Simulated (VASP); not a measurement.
SiAs3:

```xyz
4
Lattice="0.0000 3.2799 3.2799 3.2799 0.0000 3.2799 3.2799 3.2799 0.0000" Properties=species:S:1:pos:R:3 pbc="T T T"
Si    0.0000    0.0000    0.0000
As    3.2799    3.2799    3.2799
As    1.6399    1.6399    1.6399
As    4.9198    4.9198    4.9198
```

```yaml
Program: VASP 6.6.1
Task: relaxation of cell and atoms
Functional: PBE
Potentials_or_basis: VASP PAW PBE potentials, release 64 (Si, As)
Cutoff: 500 eV
k_mesh: 12 × 12 × 12
Occupations: gaussian, width 0.1 eV
Spin: no spin polarisation
```

At the start: pressure 2.1 GPa; volume 17.64 Å³/atom.

Where does the relaxation end?

Over 3 steps the energy falls by 2.8 meV/atom and the volume is 18.07 Å³/atom (+2.4 %); space group Fm-3m (No. 225, to 0.1 Å) before and after.

Step by step:
```csv
step,energy change (eV),largest force (eV/Å),pressure (GPa),volume (Å³)
1,0.0000,0.0000,2.11,70.57
2,-0.0096,0.0000,-0.74,72.96
3,-0.0111,0.0000,0.01,72.29
```

Final structure:
```yaml
crystal:
  lattice:
    - [0.00000, 3.30642, 3.30642]
    - [3.30642, 0.00000, 3.30642]
    - [3.30642, 3.30642, 0.00000]
  atoms:
    - { symbol: Si, position: [0.00000, 0.00000, 0.00000] }
    - { symbol: As, position: [0.50000, 0.50000, 0.50000] }
    - { symbol: As, position: [0.25000, 0.25000, 0.25000] }
    - { symbol: As, position: [0.75000, 0.75000, 0.75000] }
```

Caveat: the highest band isn't always empty, so the run may have too few bands.

The PBE cell relaxation behind this (4 atoms in its input) took 2 min of wall time on one MPI rank of Intel Xeon 8481C. Launch command: `mpirun -np 1 vasp_std > vasp.out`. The host was shared, so the time is rough.

Checking the settings:

There is a warning in the output of the VASP run above:

```
Your highest band is occupied at some k-points! Unless you are
performing a calculation for an insulator or semiconductor, without
unoccupied bands, you have included TOO FEW BANDS!! Please increase
the parameter NBANDS in file INCAR to ensure that the highest band
is unoccupied at all k-points. It is always recommended to include
a few unoccupied bands to accelerate the convergence of
molecular-dynamics runs (even for insulators or semiconductors),
since the presence of unoccupied bands improves wavefunction
prediction and helps to suppress 'band-crossings'.
```

With 13 bands the highest one wasn't always empty. A run without an empty band can't tell whether further states should be occupied, and if they should, its results are off.

The run was repeated with this line in the INCAR, all else as before:

```
NBANDS = 19
```

The warning no longer appears.

|  | first run | second run |
| --- | --- | --- |
| relaxed volume per atom (Å³) | 18.07 | 18.07 |

Here the values hardly move, which could only be known by checking.

Both runs used VASP 6.6.1, the later one in a build with local bug fixes. The second took 95 s on one core of an Intel Xeon 6975P-C, on a shared host.
